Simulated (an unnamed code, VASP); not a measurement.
# WS2: VASP beside the unnamed code

Aim: how closely do two programs agree when they are given the same cell, functional and k mesh? The cell is taken from a series of runs on this material, whose earlier steps may have relaxed, scaled, displaced or heated it; both programs get it as it stands. Other levels of theory on this material are compared in a session of their own.

Program: the unnamed code. Level of theory: plane waves, with VASP 6.6.1 beside it; PBEsol. Results are calculated unless marked as measured.

## Step 1: Starting point

The cell holds 3 atoms: 1 W and 2 S. Cell: a = 3.051 Å, b = 3.051 Å, c = 30.000 Å, α = 90.0°, β = 90.0°, γ = 120.0°. Vacuum lies along c.

Structure file:

```xyz
3
Lattice="3.0515 0.0000 0.0000 -1.5257 2.6427 0.0000 0.0000 0.0000 30.0000" Properties=species:S:1:pos:R:3
W     0.0000    1.7618   10.0000
S     1.5257    0.8809   11.6027
S     1.5257    0.8809    8.3973
```

## Step 2: VASP: zone-centre phonons, PBEsol

Second derivatives magnify differences that forces hide, and they need a tight electronic threshold.

Lines of VASP's logs that name or quote its potential files are left out.

INCAR reads:

```
SYSTEM = WS2
PREC = Accurate
ENCUT = 600
EDIFF = 1E-08
NELM = 120
ISMEAR = 0
SIGMA = 0.01
LREAL = .FALSE.
ALGO = Normal
GGA = PS
NBANDS = 15
LASPH = .TRUE.
LORBIT = 11
LWAVE = .FALSE.
LCHARG = .FALSE.
ISIF = 2
LDIPOL = .TRUE.
IDIPOL = 3
DIPOL = 0.5 0.5 0.333
LVHAR = .TRUE.
IBRION = 8
GGA_COMPAT = .FALSE.
EFERMI = MIDGAP
NELMDL = -8
KPAR = 2
```

POSCAR reads:

```
WS2
1.0
    3.0514713040      0.0000000000      0.0000000000
   -1.5257356520      2.6426516682      0.0000000000
    0.0000000000      0.0000000000     30.0000000000
W S
1 2
Direct
    0.3333333333      0.6666666667      0.3333333333
    0.6666666667      0.3333333333      0.3867564851
    0.6666666667      0.3333333333      0.2799101816
```

KPOINTS reads:

```
Automatic mesh
0
Gamma
12 12 1
0 0 0
```

The projector-augmented-wave data sets are W and S (PBE family, release 64).

Launch:

```sh
$ mpirun -np 2 vasp_std
```

Numbers of over 12 decimals in the logs are rounded to 6 here.

The program printed:

```text
[banner, memory and clock lines left out]
running    2 mpi-ranks, on    1 nodes
 distrk:  each k-point on    1 cores,    2 groups
 distr:  one band on    1 cores,    1 groups

 POSCAR found type information on POSCAR W S
 POSCAR found :  2 types and       3 ions
|                                                                             |
|               ----> ADVICE to this user running VASP <----                  |
|                                                                             |
|     You enforced a specific xc type in the INCAR file but a different       |
|     [... a line on the potential file left out ...]
|     I HOPE YOU KNOW WHAT YOU ARE DOING!                                     |
|                                                                             |

 LDA part: xc-table for (Slater+PW92), standard interpolation
 POSCAR, INCAR and KPOINTS ok, starting setup
 FFT: planning ... GRIDC
 FFT: planning ... GRID_SOFT
 FFT: planning ... GRID
 WAVECAR not read
 entering main loop
       N       E                     dE             d eps       ncg     rms          rms(c)
DAV:   1     0.149202869155E+03    0.14920E+03   -0.63778E+03   570   0.965E+02
DAV:   2    -0.806931878840E+01   -0.15727E+03   -0.14601E+03   987   0.175E+02
DAV:   3    -0.261160858507E+02   -0.18047E+02   -0.17921E+02   801   0.747E+01
DAV:   4    -0.264629248528E+02   -0.34684E+00   -0.34513E+00   775   0.128E+01
DAV:   5    -0.264718664007E+02   -0.89415E-02   -0.89387E-02   797   0.198E+00
DAV:   6    -0.264722440736E+02   -0.37767E-03   -0.37766E-03   798   0.396E-01
DAV:   7    -0.264722578351E+02   -0.13762E-04   -0.13761E-04   819   0.706E-02
DAV:   8    -0.264722586458E+02   -0.81063E-06   -0.81046E-06   823   0.156E-02    0.312E+01
DAV:   9    -0.254563792785E+02    0.10159E+01   -0.23971E+00   862   0.113E+01    0.140E+01
DAV:  10    -0.252999066173E+02    0.15647E+00   -0.11331E+00   731   0.804E+00    0.581E+00
DAV:  11    -0.252240642878E+02    0.75842E-01   -0.18341E-01   703   0.381E+00    0.109E+00
DAV:  12    -0.252230356386E+02    0.10286E-02   -0.34309E-02   801   0.126E+00    0.688E-01
DAV:  13    -0.252202772783E+02    0.27584E-02   -0.11409E-02   759   0.773E-01    0.180E-01
DAV:  14    -0.252202659579E+02    0.11320E-04   -0.85326E-04   752   0.236E-01    0.387E-02
[...]
DAV:  23    -0.252207540234E+02   -0.92505E-05   -0.32967E-07   689   0.148E-03    0.127E-03
DAV:  24    -0.252207563706E+02   -0.23472E-05   -0.33028E-08   722   0.682E-04    0.214E-04
DAV:  25    -0.252207591415E+02   -0.27709E-05   -0.82413E-08   679   0.720E-04    0.170E-04
DAV:  26    -0.252207598665E+02   -0.72503E-06   -0.76572E-09   689   0.297E-04    0.153E-04
DAV:  27    -0.252207600855E+02   -0.21893E-06   -0.80985E-10   600   0.141E-04    0.798E-05
DAV:  28    -0.252207601322E+02   -0.46727E-07    0.41283E-10   607   0.756E-05    0.220E-05
DAV:  29    -0.252207601675E+02   -0.35325E-07    0.37787E-10   481   0.559E-05    0.298E-05
DAV:  30    -0.252207601698E+02   -0.22912E-08    0.62958E-10   607   0.236E-05
   1 F= -.25220760E+02 E0= -.25220760E+02  d E =0.000000E+00
 Linear response reoptimize wavefunctions to high precision
DAV:   1    -0.252207601717E+02   -0.18917E-08    0.63461E-10   481   0.136E-05
DAV:   2    -0.252207601718E+02   -0.11642E-09    0.64787E-10   600   0.644E-06
DAV:   3    -0.252207601718E+02    0.50022E-10    0.64293E-10   502   0.279E-06
 Linear response DOF=           4
 Linear response progress:
  Degree of freedom:   1/  4
       N       E                     dE             d eps       ncg     rms          rms(c)
RMM:   1    -0.113502467787E+00   -0.11350E+00   -0.10303E-01  4234   0.183E+00
RMM:   2    -0.108605202257E+00    0.48973E-02   -0.35669E-03  3517   0.378E-01    0.190E-01
RMM:   3    -0.107948796991E+00    0.65641E-03   -0.37804E-04  3476   0.107E-01    0.113E-01
RMM:   4    -0.107710402616E+00    0.23839E-03   -0.44480E-04  3449   0.125E-01    0.159E-02
RMM:   5    -0.107746088884E+00   -0.35686E-04   -0.68416E-06  3884   0.174E-02    0.342E-03
RMM:   6    -0.107752372813E+00   -0.62839E-05   -0.27044E-07  3842   0.305E-03    0.616E-04
RMM:   7    -0.107750638196E+00    0.17346E-05    0.70198E-09  4046   0.791E-04    0.199E-04
RMM:   8    -0.107749636182E+00    0.10020E-05    0.39994E-08  4017   0.265E-04    0.620E-05
RMM:   9    -0.107749548733E+00    0.87449E-07    0.43256E-08  4143   0.810E-05    0.314E-05
RMM:  10    -0.107749591724E+00   -0.42991E-07    0.21665E-08  4023   0.496E-05    0.406E-06
RMM:  11    -0.107749604166E+00   -0.12443E-07    0.55867E-09  4264   0.210E-05    0.226E-06
RMM:  12    -0.107749609572E+00   -0.54051E-08    0.38709E-09  3997   0.168E-05    0.600E-07
 first order change of Fermi-energy  -0.43768E-04
 force on displaced ion       1 direction 1 : -23.539  -0.001   0.000
 Linear response progress:
  Degree of freedom:   2/  4
       N       E                     dE             d eps       ncg     rms          rms(c)
RMM:   1    -0.173873534482E+00   -0.17387E+00   -0.13160E-01  1374   0.222E+00
RMM:   2    -0.153298058146E+00    0.20575E-01   -0.76012E-03   955   0.607E-01    0.327E-01
RMM:   3    -0.148586677165E+00    0.47114E-02   -0.13625E-02   998   0.454E-01    0.170E-01
RMM:   4    -0.147514824918E+00    0.10719E-02   -0.14740E-03   948   0.181E-01    0.909E-02
RMM:   5    -0.147614356381E+00   -0.99531E-04   -0.47103E-04   946   0.109E-01    0.497E-02
RMM:   6    -0.147819215208E+00   -0.20486E-03   -0.15640E-05   977   0.314E-02    0.603E-03
RMM:   7    -0.147827195702E+00   -0.79805E-05   -0.40077E-07   963   0.864E-03    0.300E-03
RMM:   8    -0.147879840586E+00   -0.52645E-04   -0.76677E-07   959   0.674E-03    0.275E-03
RMM:   9    -0.147889727479E+00   -0.98869E-05   -0.46767E-07   971   0.236E-03    0.161E-03
RMM:  10    -0.147913757309E+00   -0.24030E-04   -0.11778E-07  1035   0.360E-03    0.806E-04
RMM:  11    -0.147919020356E+00   -0.52630E-05   -0.21763E-07  1022   0.117E-03    0.400E-04
RMM:  12    -0.147923955099E+00   -0.49347E-05   -0.19658E-07  1100   0.155E-03    0.304E-04
RMM:  13    -0.147924206664E+00   -0.25157E-06   -0.30005E-08  1067   0.819E-04    0.199E-04
RMM:  14    -0.147922836132E+00    0.13705E-05   -0.56595E-07  1114   0.617E-04    0.155E-04
RMM:  15    -0.147922804951E+00    0.31181E-07   -0.22923E-07  1048   0.176E-04    0.141E-04
RMM:  16    -0.147920192894E+00    0.26121E-05   -0.37781E-08  1131   0.293E-04    0.886E-05
RMM:  17    -0.147920055547E+00    0.13735E-06    0.19401E-07  1045   0.572E-05    0.404E-05
RMM:  18    -0.147919190583E+00    0.86496E-06   -0.37192E-08  1091   0.726E-05    0.703E-06
RMM:  19    -0.147919087357E+00    0.10323E-06   -0.63153E-08  1079   0.300E-05    0.697E-06
RMM:  20    -0.147919021074E+00    0.66283E-07   -0.48623E-08  1055   0.254E-05    0.231E-06
RMM:  21    -0.147919013023E+00    0.80506E-08   -0.50330E-08  1066   0.185E-05    0.268E-06
 first order change of Fermi-energy   0.23409E+00
 force on displaced ion       1 direction 3 :   0.000  -0.000 -32.114
 Linear response progress:
  Degree of freedom:   3/  4
       N       E                     dE             d eps       ncg     rms          rms(c)
RMM:   1    -0.906582076530E-01   -0.90658E-01   -0.62424E-04  5296   0.205E+00
RMM:   2    -0.894060536686E-01    0.12522E-02   -0.21334E-03  3624   0.375E-01    0.126E-01
RMM:   3    -0.896033135792E-01   -0.19726E-03   -0.10905E-04  3696   0.669E-02    0.737E-02
RMM:   4    -0.898827433409E-01   -0.27943E-03   -0.71568E-05  3814   0.460E-02    0.131E-02
RMM:   5    -0.898277506770E-01    0.54993E-04   -0.34941E-06  4000   0.109E-02    0.501E-03
RMM:   6    -0.898056784443E-01    0.22072E-04   -0.38731E-07  4008   0.331E-03    0.230E-03
RMM:   7    -0.898143857495E-01   -0.87073E-05   -0.12447E-07  3977   0.129E-03    0.594E-04
RMM:   8    -0.898136654262E-01    0.72032E-06   -0.18692E-07  4146   0.309E-04    0.151E-04
RMM:   9    -0.898131613410E-01    0.50409E-06   -0.78625E-08  4134   0.953E-05    0.942E-05
RMM:  10    -0.898131153766E-01    0.45964E-07   -0.74309E-08  4201   0.391E-05    0.681E-06
RMM:  11    -0.898131375467E-01   -0.22170E-07   -0.12048E-08  4291   0.222E-05    0.262E-06
RMM:  12    -0.898131389346E-01   -0.13879E-08    0.23182E-08  4049   0.190E-05    0.703E-07
 first order change of Fermi-energy   0.71259E-04
 force on displaced ion       2 direction 1 : -11.306   0.000   0.000
 Linear response progress:
  Degree of freedom:   4/  4
       N       E                     dE             d eps       ncg     rms          rms(c)
RMM:   1    -0.222757201495E+00   -0.22276E+00   -0.28686E-01  1640   0.263E+00
RMM:   2    -0.159403492331E+00    0.63354E-01   -0.23028E-02   973   0.899E-01    0.440E-01
RMM:   3    -0.153953889046E+00    0.54496E-02   -0.16575E-02  1040   0.493E-01    0.335E-01
RMM:   4    -0.152622615623E+00    0.13313E-02   -0.14707E-03   945   0.193E-01    0.195E-01
RMM:   5    -0.152898070625E+00   -0.27546E-03   -0.25103E-04   969   0.831E-02    0.452E-02
RMM:   6    -0.153095306430E+00   -0.19724E-03   -0.18996E-05   994   0.193E-02    0.138E-02
RMM:   7    -0.153205147120E+00   -0.10984E-03   -0.49243E-06   979   0.882E-03    0.300E-03
RMM:   8    -0.153253142395E+00   -0.47995E-04   -0.81785E-07   983   0.358E-03    0.246E-03
RMM:   9    -0.153321670717E+00   -0.68528E-04   -0.19060E-06   996   0.512E-03    0.158E-03
RMM:  10    -0.153371605588E+00   -0.49935E-04   -0.82634E-07  1026   0.330E-03    0.951E-04
RMM:  11    -0.153392447053E+00   -0.20841E-04   -0.41990E-07  1074   0.213E-03    0.340E-04
RMM:  12    -0.153399993614E+00   -0.75466E-05    0.31699E-07  1084   0.144E-03    0.196E-04
RMM:  13    -0.153404267887E+00   -0.42743E-05    0.28593E-07  1082   0.116E-03    0.168E-04
RMM:  14    -0.153401743637E+00    0.25243E-05    0.93452E-07  1108   0.584E-04    0.781E-05
RMM:  15    -0.153401359171E+00    0.38447E-06   -0.89869E-08  1084   0.268E-04    0.731E-05
RMM:  16    -0.153398928754E+00    0.24304E-05    0.15010E-07  1096   0.197E-04    0.223E-05
RMM:  17    -0.153398036547E+00    0.89221E-06   -0.20441E-07  1068   0.951E-05    0.984E-06
RMM:  18    -0.153397478773E+00    0.55777E-06   -0.22268E-08  1045   0.602E-05    0.104E-05
RMM:  19    -0.153397357451E+00    0.12132E-06    0.77540E-09  1042   0.388E-05    0.381E-06
RMM:  20    -0.153397353639E+00    0.38120E-08    0.19956E-08  1005   0.275E-05    0.169E-06
 first order change of Fermi-energy  -0.24170E+00
 force on displaced ion       2 direction 3 :  -0.000  -0.000 -21.674
 Linear response finished
```

OUTCAR, selected parts (step 2):

```text
ion  position               nearest neighbor table
   1  0.333  0.667  0.333-   3 2.38   3 2.38   3 2.38   2 2.38   2 2.38   2 2.38
   2  0.667  0.333  0.387-   1 2.38   1 2.38   1 2.38
   3  0.667  0.333  0.280-   1 2.38   1 2.38   1 2.38

  LATTYP: Found a hexagonal cell.
 ALAT       =     3.0514713040
 C/A-ratio  =     9.8313229951

 Subroutine GETGRP returns: Found 12 space group operations
 (whereof  6 operations were pure point group operations)

The static configuration has the point symmetry C_3v.
 The point group associated with its full space group is D_3h.

 Found     19 irreducible k-points:

   k-points           NKPTS =     19   k-points in BZ     NKDIM =     19   number of bands    NBANDS=     15

   dimension x,y,z NGX =    24 NGY =   24 NGZ =  240
   dimension x,y,z NGXF=    48 NGYF=   48 NGZF=  480

   ENCUT  =  600.0 eV  44.10 Ry    6.64 a.u.   6.09  6.09 59.92*2*pi/ulx,y,z

   NELECT =      18.0000    total number of electrons

 k-points in reciprocal lattice and weights: Automatic mesh
   0.00000000  0.00000000  0.00000000       0.007
   0.08333333 -0.00000000  0.00000000       0.042
   0.16666667 -0.00000000  0.00000000       0.042
   0.25000000 -0.00000000  0.00000000       0.042
   0.33333333 -0.00000000  0.00000000       0.042
   0.41666667 -0.00000000  0.00000000       0.042
   0.50000000 -0.00000000  0.00000000       0.021
   0.08333333  0.08333333  0.00000000       0.042
   0.16666667  0.08333333  0.00000000       0.083
[...]
0.33333333  0.25000000  0.00000000       0.083
   0.33333333  0.33333333  0.00000000       0.014

 dipolmoment           0.000000      0.000000      0.000000 electrons x Angstroem

 average (electrostatic) potential at core
       1 -48.2410       2 -94.5786       3 -94.5786

  Total        3.0738643      3.0738643     -0.0171607      0.0000000      0.0000000      0.0000000
  in kB       20.3575169     20.3575169     -0.1136513      0.0000000      0.0000000      0.0000000
  external PRESSURE =      13.5337942 kB  Pullay stress =       0.0000000 kB

  energy-cutoff  :      600.00
  volume of cell :      241.92
      direct lattice vectors                 reciprocal lattice vectors
     3.051471304  0.000000000  0.000000000     0.327710767  0.189203899  0.000000000
    -1.525735652  2.642651668  0.000000000     0.000000000  0.378407799  0.000000000
     0.000000000  0.000000000 30.000000000     0.000000000  0.000000000  0.033333333

 POSITION                                       TOTAL-FORCE (eV/Angst)
 -----------------------------------------------------------------------------------
     -0.00000      1.76177     10.00000         0.000000      0.000000      0.000000
      1.52574      0.88088     11.60269        -0.000000      0.000000     -0.002944
      1.52574      0.88088      8.39731         0.000000      0.000000      0.002944
 -----------------------------------------------------------------------------------
    total drift:                               -0.000000      0.000000     -0.000000

 Eigenvectors and eigenvalues of the dynamical matrix
 ----------------------------------------------------

   1 f  =   14.492200 THz    91.057178 2PiTHz  483.407758 cm-1    59.934896 meV
             X         Y         Z           dx          dy          dz
     -0.000000  1.761768 10.000000    -0.000000   -0.000000   -0.454225
      1.525736  0.880884 11.602695     0.000000    0.000000    0.629952
      1.525736  0.880884  8.397305     0.000000    0.000000    0.629952

   2 f  =   12.801188 THz    80.432237 2PiTHz  427.001672 cm-1    52.941436 meV
             X         Y         Z           dx          dy          dz
     -0.000000  1.761768 10.000000    -0.000000   -0.000000   -0.000000
      1.525736  0.880884 11.602695     0.000000    0.000000    0.707107
      1.525736  0.880884  8.397305     0.000000    0.000000   -0.707107

   3 f  =   11.002297 THz    69.129468 2PiTHz  366.997109 cm-1    45.501822 meV
             X         Y         Z           dx          dy          dz
     -0.000000  1.761768 10.000000     0.000004   -0.508427   -0.000000
      1.525736  0.880884 11.602695    -0.000005    0.608893   -0.000000
      1.525736  0.880884  8.397305    -0.000005    0.608893    0.000000

   4 f  =   11.002297 THz    69.129468 2PiTHz  366.997109 cm-1    45.501822 meV
             X         Y         Z           dx          dy          dz
     -0.000000  1.761768 10.000000     0.508427    0.000004   -0.000000
      1.525736  0.880884 11.602695    -0.608893   -0.000005    0.000000
      1.525736  0.880884  8.397305    -0.608893   -0.000005   -0.000000

   5 f  =    9.087996 THz    57.101562 2PiTHz  303.142909 cm-1    37.584914 meV
             X         Y         Z           dx          dy          dz
     -0.000000  1.761768 10.000000     0.000000   -0.000000   -0.000000
      1.525736  0.880884 11.602695    -0.000004   -0.707107   -0.000000
      1.525736  0.880884  8.397305     0.000004    0.707107    0.000000

   6 f  =    9.087996 THz    57.101562 2PiTHz  303.142909 cm-1    37.584914 meV
             X         Y         Z           dx          dy          dz
     -0.000000  1.761768 10.000000     0.000000    0.000000   -0.000000
      1.525736  0.880884 11.602695     0.707107   -0.000004    0.000000
      1.525736  0.880884  8.397305    -0.707107    0.000004   -0.000000

   7 f/i=    0.001471 THz     0.009241 2PiTHz    0.049060 cm-1     0.006083 meV
             X         Y         Z           dx          dy          dz
     -0.000000  1.761768 10.000000     0.059608   -0.859039    0.000000
      1.525736  0.880884 11.602695     0.024886   -0.358650    0.000000
      1.525736  0.880884  8.397305     0.024886   -0.358650    0.000000

   8 f/i=    0.001471 THz     0.009241 2PiTHz    0.049060 cm-1     0.006083 meV
             X         Y         Z           dx          dy          dz
     -0.000000  1.761768 10.000000    -0.859039   -0.059608   -0.000000
      1.525736  0.880884 11.602695    -0.358650   -0.024886   -0.000000
      1.525736  0.880884  8.397305    -0.358650   -0.024886   -0.000000

   9 f/i=    0.899517 THz     5.651831 2PiTHz   30.004653 cm-1     3.720101 meV
             X         Y         Z           dx          dy          dz
     -0.000000  1.761768 10.000000    -0.000000    0.000000    0.890887
      1.525736  0.880884 11.602695    -0.000000    0.000000    0.321185
      1.525736  0.880884  8.397305    -0.000000    0.000000    0.321185

 ELASTIC MODULI CONTR FROM IONIC RELAXATION (kBar)
 Direction    XX          YY          ZZ          XY          YZ          ZX
 --------------------------------------------------------------------------------
 XX        -120.3016    -87.9741   -273.9426      0.0000     -0.0000      0.0000
 YY         -87.9741   -120.3016   -273.9426     -0.0000     -0.0000      0.0000
 ZZ        -273.9426   -273.9426   -720.6270      0.0000     -0.0000      0.0000
 XY           0.0000     -0.0000      0.0000    -16.1638     -0.0000      0.0000
 YZ          -0.0000     -0.0000     -0.0000     -0.0000   -377.8460      0.0000
 ZX           0.0000      0.0000      0.0000      0.0000      0.0000   -323.1522
 --------------------------------------------------------------------------------

 vacuum level on the upper side and lower side of the slab         2.474         2.474
```

Energies printed during the response cycles are not total energies of the cell.

## Correction: the dipole correction in a response run

The input of VASP's phonon run in step 2 combines linear response (IBRION = 8) with the dipole correction (LDIPOL). VASP doesn't warn of that, but in this version the combination can spoil the modes that move atoms along the normal. The modes show it: a free slab can be moved in any direction at no cost, so three of them must be zero, yet only two lie within 10 cm⁻¹ of zero.

The rerun leaves the dipole correction out. Changes to INCAR:

```diff
-LDIPOL = .TRUE.
-IDIPOL = 3
-DIPOL = 0.5 0.5 0.333
-LVHAR = .TRUE.
-KPAR = 2
+KPAR = 4
```

KPAR shares the k points among the ranks. The runs side by side:

| run | LDIPOL |
| --- | --- |
| first run | on |
| rerun | off |
| finite displacements | on |

The modes in cm⁻¹, with imaginary ones negative and each column sorted, so that a row need not be the same vibration throughout:

| no. | first run | rerun | finite displacements |
| --- | --- | --- | --- |
| 1 | -30.0 | 0.0 | 0.0 |
| 2 | 0.0 | 0.0 | 0.0 |
| 3 | 0.0 | 0.0 | 0.0 |
| 4 | 303.1 | 303.1 | 303.0 |
| 5 | 303.1 | 303.1 | 303.0 |
| 6 | 367.0 | 367.0 | 366.9 |
| 7 | 367.0 | 367.0 | 366.9 |
| 8 | 427.0 | 426.4 | 426.3 |
| 9 | 483.4 | 453.6 | 453.2 |

Finite displacements (IBRION = 6) are an independent check, and do work with the dipole correction. Row by row, the rerun and that check differ by at most 0.5 cm⁻¹. Differences are taken before rounding. The first run was on 2 MPI ranks of Intel Xeon 6975P-C (Granite Rapids), shared host. The new runs used another build of VASP 6.6.1, on 4 MPI ranks of AMD EPYC (Zen 3) in a virtual machine, shared host.

Row by row, the first run and the rerun differ most at no. 1 (-30.0 against 0.0 cm⁻¹) and no. 9 (483.4 against 453.6 cm⁻¹). These values supersede the first ones. Other numbers and conclusions above still rest on the first settings, and may be off too.

(Continued in part 2 of 2.)

[Lines on the potential files, build, host, timing and source positions are cut from VASP's logs without a mark.]

[Logs are printed without paths, hosts, clocks, repeated set-up lines and the standing remarks that a program may print on its own settings, such as how far it seeks lower states.]

[Hosts, paths, dates, database ids (printed as entryN), source tags and the programs' standing remarks are cut or masked in the printed files.]

[VASP runs that did not converge can be left out without a line of their own.]
